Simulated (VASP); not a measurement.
# InAs: GW quasiparticle gap, part 5 of 6

Wanted: how far GW moves the Kohn-Sham levels of InAs. The cell is of the zinc-blende type, one of the forms listed for this formula. The start is a cell from a database of measured crystal structures.

VASP 6.6.1, plane waves and PAW; the level of theory is named at each step.

So far, quasiparticle gap on the mesh (eV): step 6 (evGW0) 0.717. Also gap on the k-mesh (eV): step 4 (a start with a gap) 0.542.

The database entry behind the starting cell differs from later determinations by our own check (about 0.4 % short), so it need not match the best structure at ambient conditions.

### 7. evGW

This step: evGW on HSE06; plane waves and PAW (In_d_GW, As_GW) (VASP 6.6.1).

The levels are updated in both G and W; wider gaps weaken the screening and open the gap further.

The input, INCAR:

```
SYSTEM = InAs
PREC = Accurate
ENCUT = 300
ISMEAR = 0
SIGMA = 0.01
LREAL = .FALSE.
LHFCALC = .TRUE.
AEXX = 0.25
GGA = PE
HFSCREEN = 0.2
LASPH = .TRUE.
NBANDS = 304
PRECFOCK = Fast
ALGO = EVGW
NELMGW = 4
ENCUTGW = 180
NOMEGA = 48
NBANDSGW = 20
LWAVE = .FALSE.
LCHARG = .FALSE.
```

The input, POSCAR:

```
InAs
1.0
    0.0000000000      3.0180000000      3.0180000000
    3.0180000000      0.0000000000      3.0180000000
    3.0180000000      3.0180000000      0.0000000000
In As
1 1
Direct
    0.0000000000      0.0000000000      0.0000000000
    0.7500000000      0.7500000000      0.7500000000
```

The input, KPOINTS:

```
Automatic mesh
0
Gamma
6 6 6
0 0 0
```

Potentials, in the order of the species: In_d_GW and As_GW (PBE family, release 64).

Launch:

```bash
$ mpirun -np 4 vasp_std
```

The log of the run:

```text
[banner, memory and clock lines left out]
running    4 mpi-ranks, on    1 nodes
 distrk:  each k-point on    4 cores,    1 groups
 distr:  one band on    1 cores,    4 groups

 POSCAR found type information on POSCAR InAs
 POSCAR found :  2 types and       2 ions
 [... a notice as in an earlier step ...]

 LDA part: xc-table for (Slater+PW92), standard interpolation
 found WAVECAR, reading the header
 POSCAR, INCAR and KPOINTS ok, starting setup
 FFT: planning ... GRIDC
 FFT: planning ... GRID_SOFT
 FFT: planning ... GRID
 reading WAVECAR
 the WAVECAR file was read successfully
 initial charge from wavefunction
 available memory per node:    179.42 GB, setting MAXMEM to    183730

 The Fermi energy was updated, please check that it is located mid-gap
 values below the HOMO (VB) or above the LUMO (CB) will cause erroneous energies
 E-fermi :   3.4079

 calculate exact exchange contribution
 the WAVEDER file was read successfully
 [... a notice as in an earlier step ...]

energies w=
    0.000    0.000    0.248    0.000    0.495    0.000    0.741    0.000
    0.983    0.000    1.222    0.000    1.456    0.000    1.686    0.000
    1.912    0.000    2.134    0.000    2.352    0.000    2.566    0.000
    2.777    0.000    2.986    0.000    3.193    0.000    3.400    0.000
    3.606    0.000    3.813    0.000    4.022    0.000    4.233    0.000
    4.449    0.000    4.669    0.000    4.897    0.000    5.132    0.000
    5.378    0.000    5.636    0.000    5.908    0.000    6.198    0.000
    6.509    0.000    6.845    0.000    7.210    0.000    7.612    0.000
    8.059    0.000    8.561    0.000    9.131    0.000    9.786    0.000
   10.550    0.000   11.456    0.000   12.551    0.000   13.903    0.000
   15.617    0.000   17.861    0.000   20.927    0.000   25.360    0.000
   32.318    0.000   44.773    0.000   73.329    0.000  204.844    0.000
 responsefunction array rank=     312
 LDA part: xc-table for (Slater+PW92), standard interpolation

 min. memory requirement per mpi rank    525.9 MB, per node   2103.5 MB

 allocating  12 responsefunctions rank=   312
 shmem allocating  48 responsefunctions rank=   312
 response function shared by NCSHMEM nodes    1
 Doing           12  frequencies on each core in blocks of           48
NQ=   1    0.0000    0.0000    0.0000,
|.........|.........|.........|.........|.........|.........|.........|.........
 performed       1341000 updates of chi_q(r,r)
 total number of BLAS operations       1011.50 Gflops
NQ=   2    0.1667    0.0000    0.0000,
|.........|.........|.........|.........|.........|.........|.........|.........
 performed       3509000 updates of chi_q(r,r)
 total number of BLAS operations       2678.56 Gflops
NQ=   3    0.3333    0.0000    0.0000,
|.........|.........|.........|.........|.........|.........|.........|.........
 performed       5677000 updates of chi_q(r,r)
 total number of BLAS operations       4260.70 Gflops
NQ=   4    0.5000    0.0000    0.0000,
|.........|.........|.........|.........|.........|.........|.........|.........
 performed       7553000 updates of chi_q(r,r)
 total number of BLAS operations       5629.89 Gflops
NQ=   5    0.1667    0.1667    0.0000,
|.........|.........|.........|.........|.........|.........|.........|.........
 performed       9721000 updates of chi_q(r,r)
 total number of BLAS operations       7222.52 Gflops
NQ=   6    0.3333    0.1667    0.0000,
|.........|.........|.........|.........|.........|.........|.........|.........
 performed      12935000 updates of chi_q(r,r)
 total number of BLAS operations       9505.96 Gflops
NQ=   7    0.5000    0.1667    0.0000,
|.........|.........|.........|.........|.........|.........|.........|.........
 performed      16149000 updates of chi_q(r,r)
 total number of BLAS operations      11835.61 Gflops
NQ=   8   -0.3333    0.1667    0.0000,
|.........|.........|.........|.........|.........|.........|.........|.........
 performed      19363000 updates of chi_q(r,r)
 total number of BLAS operations      14134.41 Gflops
NQ=   9   -0.1667    0.1667    0.0000,
|.........|.........|.........|.........|.........|.........|.........|.........
 performed      22188000 updates of chi_q(r,r)
 total number of BLAS operations      16209.32 Gflops
NQ=  10    0.3333    0.3333    0.0000,
|.........|.........|.........|.........|.........|.........|.........|.........
 performed      24356000 updates of chi_q(r,r)
 total number of BLAS operations      17876.39 Gflops
NQ=  11    0.5000    0.3333    0.0000,
|.........|.........|.........|.........|.........|.........|.........|.........
 performed      27570000 updates of chi_q(r,r)
 total number of BLAS operations      20237.10 Gflops
NQ=  12   -0.3333    0.3333    0.0000,
|.........|.........|.........|.........|.........|.........|.........|.........
 performed      30395000 updates of chi_q(r,r)
 total number of BLAS operations      22177.31 Gflops
NQ=  13    0.5000    0.5000    0.0000,
|.........|.........|.........|.........|.........|.........|.........|.........
 performed      32101000 updates of chi_q(r,r)
 total number of BLAS operations      23422.30 Gflops
NQ=  14    0.5000    0.3333    0.1667,
|.........|.........|.........|.........|.........|.........|.........|.........
 performed      35679000 updates of chi_q(r,r)
 total number of BLAS operations      26085.76 Gflops
NQ=  15   -0.3333    0.3333    0.1667,
|.........|.........|.........|.........|.........|.........|.........|.........
 performed      39063000 updates of chi_q(r,r)
 total number of BLAS operations      28426.03 Gflops
NQ=  16   -0.3333    0.5000    0.1667,
|.........|.........|.........|.........|.........|.........|.........|.........
 performed      41900000 updates of chi_q(r,r)
 total number of BLAS operations      30387.92 Gflops
 resolving degeneracies of screened two electron integrals

 calculate QP shifts <psi_nk| G(iteration)W_0 |psi_nk>: iteration 1
 allocating  12 responsefunctions rank=   312
 shmem allocating  48 responsefunctions rank=   312
 response function shared by NCSHMEM nodes    1
 Doing           12  frequencies on each core in blocks of           48
NQ=   1    0.0000    0.0000    0.0000,
|.........|.........|.........|.........|.........|.........|.........|.........
 performed       1341000 updates of chi_q(r,r)
 total number of BLAS operations       1011.50 Gflops
NQ=   2    0.1667    0.0000    0.0000,
|.........|.........|.........|.........|.........|.........|.........|.........
 performed       3509000 updates of chi_q(r,r)
 total number of BLAS operations       2678.56 Gflops
NQ=   3    0.3333    0.0000    0.0000,
|.........|.........|.........|.........|.........|.........|.........|.........
[...]
total number of BLAS operations      28426.03 Gflops
NQ=  16   -0.3333    0.5000    0.1667,
|.........|.........|.........|.........|.........|.........|.........|.........
 performed      41900000 updates of chi_q(r,r)
 total number of BLAS operations      30387.92 Gflops
 resolving degeneracies of screened two electron integrals

 calculate QP shifts <psi_nk| G(iteration)W_0 |psi_nk>: iteration 2
 allocating  12 responsefunctions rank=   312
 shmem allocating  48 responsefunctions rank=   312
 response function shared by NCSHMEM nodes    1
 Doing           12  frequencies on each core in blocks of           48
NQ=   1    0.0000    0.0000    0.0000,
|.........|.........|.........|.........|.........|.........|.........|.........
 performed       1341000 updates of chi_q(r,r)
 total number of BLAS operations       1011.50 Gflops
NQ=   2    0.1667    0.0000    0.0000,
|.........|.........|.........|.........|.........|.........|.........|.........
 performed       3509000 updates of chi_q(r,r)
 total number of BLAS operations       2678.56 Gflops
NQ=   3    0.3333    0.0000    0.0000,
|.........|.........|.........|.........|.........|.........|.........|.........
 performed       5677000 updates of chi_q(r,r)
 total number of BLAS operations       4260.70 Gflops
NQ=   4    0.5000    0.0000    0.0000,
|.........|.........|.........|.........|.........|.........|.........|.........
 performed       7553000 updates of chi_q(r,r)
 total number of BLAS operations       5629.89 Gflops
NQ=   5    0.1667    0.1667    0.0000,
|.........|.........|.........|.........|.........|.........|.........|.........
 performed       9721000 updates of chi_q(r,r)
 total number of BLAS operations       7222.52 Gflops
NQ=   6    0.3333    0.1667    0.0000,
|.........|.........|.........|.........|.........|.........|.........|.........
 performed      12935000 updates of chi_q(r,r)
 total number of BLAS operations       9505.96 Gflops
NQ=   7    0.5000    0.1667    0.0000,
|.........|.........|.........|.........|.........|.........|.........|.........
 performed      16149000 updates of chi_q(r,r)
 total number of BLAS operations      11835.61 Gflops
NQ=   8   -0.3333    0.1667    0.0000,
|.........|.........|.........|.........|.........|.........|.........|.........
 performed      19363000 updates of chi_q(r,r)
 total number of BLAS operations      14134.41 Gflops
NQ=   9   -0.1667    0.1667    0.0000,
|.........|.........|.........|.........|.........|.........|.........|.........
 performed      22188000 updates of chi_q(r,r)
 total number of BLAS operations      16209.32 Gflops
NQ=  10    0.3333    0.3333    0.0000,
|.........|.........|.........|.........|.........|.........|.........|.........
 performed      24356000 updates of chi_q(r,r)
 total number of BLAS operations      17876.39 Gflops
NQ=  11    0.5000    0.3333    0.0000,
|.........|.........|.........|.........|.........|.........|.........|.........
 performed      27570000 updates of chi_q(r,r)
 total number of BLAS operations      20237.10 Gflops
NQ=  12   -0.3333    0.3333    0.0000,
|.........|.........|.........|.........|.........|.........|.........|.........
 performed      30395000 updates of chi_q(r,r)
 total number of BLAS operations      22177.31 Gflops
NQ=  13    0.5000    0.5000    0.0000,
|.........|.........|.........|.........|.........|.........|.........|.........
 performed      32101000 updates of chi_q(r,r)
 total number of BLAS operations      23422.30 Gflops
NQ=  14    0.5000    0.3333    0.1667,
|.........|.........|.........|.........|.........|.........|.........|.........
 performed      35679000 updates of chi_q(r,r)
 total number of BLAS operations      26085.76 Gflops
NQ=  15   -0.3333    0.3333    0.1667,
|.........|.........|.........|.........|.........|.........|.........|.........
 performed      39063000 updates of chi_q(r,r)
 total number of BLAS operations      28426.03 Gflops
NQ=  16   -0.3333    0.5000    0.1667,
|.........|.........|.........|.........|.........|.........|.........|.........
 performed      41900000 updates of chi_q(r,r)
 total number of BLAS operations      30387.92 Gflops
 resolving degeneracies of screened two electron integrals

 calculate QP shifts <psi_nk| G(iteration)W_0 |psi_nk>: iteration 3
 allocating  12 responsefunctions rank=   312
 shmem allocating  48 responsefunctions rank=   312
 response function shared by NCSHMEM nodes    1
 Doing           12  frequencies on each core in blocks of           48
NQ=   1    0.0000    0.0000    0.0000,
|.........|.........|.........|.........|.........|.........|.........|.........
 performed       1341000 updates of chi_q(r,r)
 total number of BLAS operations       1011.50 Gflops
NQ=   2    0.1667    0.0000    0.0000,
|.........|.........|.........|.........|.........|.........|.........|.........
 performed       3509000 updates of chi_q(r,r)
 total number of BLAS operations       2678.56 Gflops
NQ=   3    0.3333    0.0000    0.0000,
|.........|.........|.........|.........|.........|.........|.........|.........
 performed       5677000 updates of chi_q(r,r)
 total number of BLAS operations       4260.70 Gflops
NQ=   4    0.5000    0.0000    0.0000,
|.........|.........|.........|.........|.........|.........|.........|.........
 performed       7553000 updates of chi_q(r,r)
 total number of BLAS operations       5629.89 Gflops
NQ=   5    0.1667    0.1667    0.0000,
|.........|.........|.........|.........|.........|.........|.........|.........
 performed       9721000 updates of chi_q(r,r)
 total number of BLAS operations       7222.52 Gflops
NQ=   6    0.3333    0.1667    0.0000,
|.........|.........|.........|.........|.........|.........|.........|.........
 performed      12935000 updates of chi_q(r,r)
 total number of BLAS operations       9505.96 Gflops
NQ=   7    0.5000    0.1667    0.0000,
|.........|.........|.........|.........|.........|.........|.........|.........
 performed      16149000 updates of chi_q(r,r)
 total number of BLAS operations      11835.61 Gflops
NQ=   8   -0.3333    0.1667    0.0000,
|.........|.........|.........|.........|.........|.........|.........|.........
 performed      19363000 updates of chi_q(r,r)
 total number of BLAS operations      14134.41 Gflops
NQ=   9   -0.1667    0.1667    0.0000,
|.........|.........|.........|.........|.........|.........|.........|.........
 performed      22188000 updates of chi_q(r,r)
 total number of BLAS operations      16209.32 Gflops
NQ=  10    0.3333    0.3333    0.0000,
|.........|.........|.........|.........|.........|.........|.........|.........
 performed      24356000 updates of chi_q(r,r)
 total number of BLAS operations      17876.39 Gflops
NQ=  11    0.5000    0.3333    0.0000,
|.........|.........|.........|.........|.........|.........|.........|.........
 performed      27570000 updates of chi_q(r,r)
 total number of BLAS operations      20237.10 Gflops
NQ=  12   -0.3333    0.3333    0.0000,
|.........|.........|.........|.........|.........|.........|.........|.........
 performed      30395000 updates of chi_q(r,r)
 total number of BLAS operations      22177.31 Gflops
NQ=  13    0.5000    0.5000    0.0000,
|.........|.........|.........|.........|.........|.........|.........|.........
 performed      32101000 updates of chi_q(r,r)
 total number of BLAS operations      23422.30 Gflops
NQ=  14    0.5000    0.3333    0.1667,
|.........|.........|.........|.........|.........|.........|.........|.........
 performed      35679000 updates of chi_q(r,r)
 total number of BLAS operations      26085.76 Gflops
NQ=  15   -0.3333    0.3333    0.1667,
|.........|.........|.........|.........|.........|.........|.........|.........
 performed      39063000 updates of chi_q(r,r)
 total number of BLAS operations      28426.03 Gflops
NQ=  16   -0.3333    0.5000    0.1667,
|.........|.........|.........|.........|.........|.........|.........|.........
 performed      41900000 updates of chi_q(r,r)
 total number of BLAS operations      30387.92 Gflops
 resolving degeneracies of screened two electron integrals

 calculate QP shifts <psi_nk| G(iteration)W_0 |psi_nk>: iteration 4
 entering main loop
```

The job ended after 81 min (4 MPI ranks of AMD EPYC 7R43, shared host; peak memory 2.5 GiB; 5.3 h of CPU time).

### Does the coarse frequency grid matter?

The log of the run of step 7 holds a warning that should have been acted on:

```text
 -----------------------------------------------------------------------------
|                                                                             |
|           W    W    AA    RRRRR   N    N  II  N    N   GGGG   !!!           |
|           W    W   A  A   R    R  NN   N  II  NN   N  G    G  !!!           |
|           W    W  A    A  R    R  N N  N  II  N N  N  G       !!!           |
|           W WW W  AAAAAA  RRRRR   N  N N  II  N  N N  G  GGG   !            |
|           WW  WW  A    A  R   R   N   NN  II  N   NN  G    G                |
|           W    W  A    A  R    R  N    N  II  N    N   GGGG   !!!           |
|                                                                             |
|     Automatic setting of frequency mesh for GW failed. Frequency mesh       |
|     properly not suitable for determining QP energies. Consider             |
|     increasing number of kpoints.                                           |
|                                                                             |
 -----------------------------------------------------------------------------
```

The input set NOMEGA = 48 and nothing else about the grid, which reaches 205 eV with a spacing of 0.76 eV near 10 eV. Its first step, 0.25 eV, is too large beside a starting gap of 0.54 eV. The warning suggests more k points, but the grid itself can be refined on the same mesh. A coarse grid also brings a wide broadening, because the default CSHIFT goes as OMEGAMAX/NOMEGA, and that shifts the quasiparticle levels.

The cure is more frequencies, with the end of the grid's dense part (OMEGAMAX) set by hand. CSHIFT is fixed as well, or the broadening would change with every grid. After a fresh ground state and empty bands, the GW step runs with these changes:

```diff
-NOMEGA = 48
+NOMEGA = 384
+MAXMEM = 1400
+OMEGAMAX = 30
+CSHIFT = 0.2
```

MAXMEM only caps each rank's memory. Started by `mpirun -np 19 vasp_std`, it gives these band edges in OUTCAR:

```text
 k-point   1 :       0.0000    0.0000    0.0000
  band No. old QP-enery  QP-energies   sigma(KS)   T+V_ion+V_H  V^pw_x(r,r')   Z            occupation Imag(sigma)
    ...
      9       2.8471       2.8436     -12.2684      15.1109     -13.1074       0.7605       2.0000       0.0127
     10       3.5558       3.5527     -10.4764      14.0281      -7.0119       0.7746       0.0000      -0.0606
```

All runs of the test:

| run | NOMEGA | OMEGAMAX (eV) | CSHIFT (eV) | spacing near 10 eV (eV) | grid warning | gap (eV) | wall time |
| --- | --- | --- | --- | --- | --- | --- | --- |
| first run | 48 | default | default | 0.76 | yes | 0.719 | 81 min |
| the same again | 48 | default | default | 0.76 | yes | 0.718 | 20 min |
| test | 192 | 30 | 0.4 | 0.19 | no | 0.743 | 17 min |
| test | 192 | 30 | 0.2 | 0.19 | no | 0.709 | 18 min |
| rerun | 384 | 30 | 0.2 | 0.15 | no | 0.709 | 22 min |
| test | 384 | 30 | 0.1 | 0.15 | no | 0.697 | 22 min |

Doubling the grid from 192 to 384 points moves the gap by under 1 meV, and the warning is gone. Halving the broadening from 0.4 to 0.2 eV moves it by 34 meV, and halving it again by 12 meV. So the frequency integration is now good to about 0.03 eV. The first run was on 4 MPI ranks of AMD EPYC 7R43 (Zen 3), shared host. The new runs used another build of VASP 6.6.1, on 19 MPI ranks of AMD EPYC (Zen 5) in a virtual machine, shared host.

Both GW runs, repeated in this way:

| run | first gap (eV) | rerun (eV) | change (eV) | NOMEGA | last doubling (eV) | wall time, on various hosts |
| --- | --- | --- | --- | --- | --- | --- |
| evGW0 on HSE06 | 0.717 | 0.709 | -0.008 | 48 → 384 | 0.000 | 62 min (4 ranks) → 35 min (19 ranks) |
| evGW on HSE06 (step 7) | 0.719 | 0.709 | -0.010 | 48 → 384 | 0.000 | 81 min (4 ranks) → 22 min (19 ranks) |

The largest change is 0.010 eV, so the coarse grid happened to matter little for the gaps themselves, which only the reruns could show. Differences between these gaps change by up to 0.002 eV. The reruns keep the bands, response cutoff and k mesh of the first, so they say nothing about convergence in those.

(Continued in part 6 of 6.)

[Lines on the potential files, build, host, timing and source positions are cut from VASP's logs without a mark.]

[Logs are printed without paths, hosts, clocks, repeated set-up lines and the standing remarks that a program may print on its own settings, such as how far it seeks lower states.]

[Hosts, paths, dates, database ids (printed as entryN), source tags and the programs' standing remarks are cut or masked in the printed files.]

[Pressures printed for these runs are not shown converged in the cutoff: they can be off by several GPa and have the wrong sign.]

[In band tables of VASP the shares of atoms and orbitals are scaled to a sum of 1 inside the atoms' spheres.]
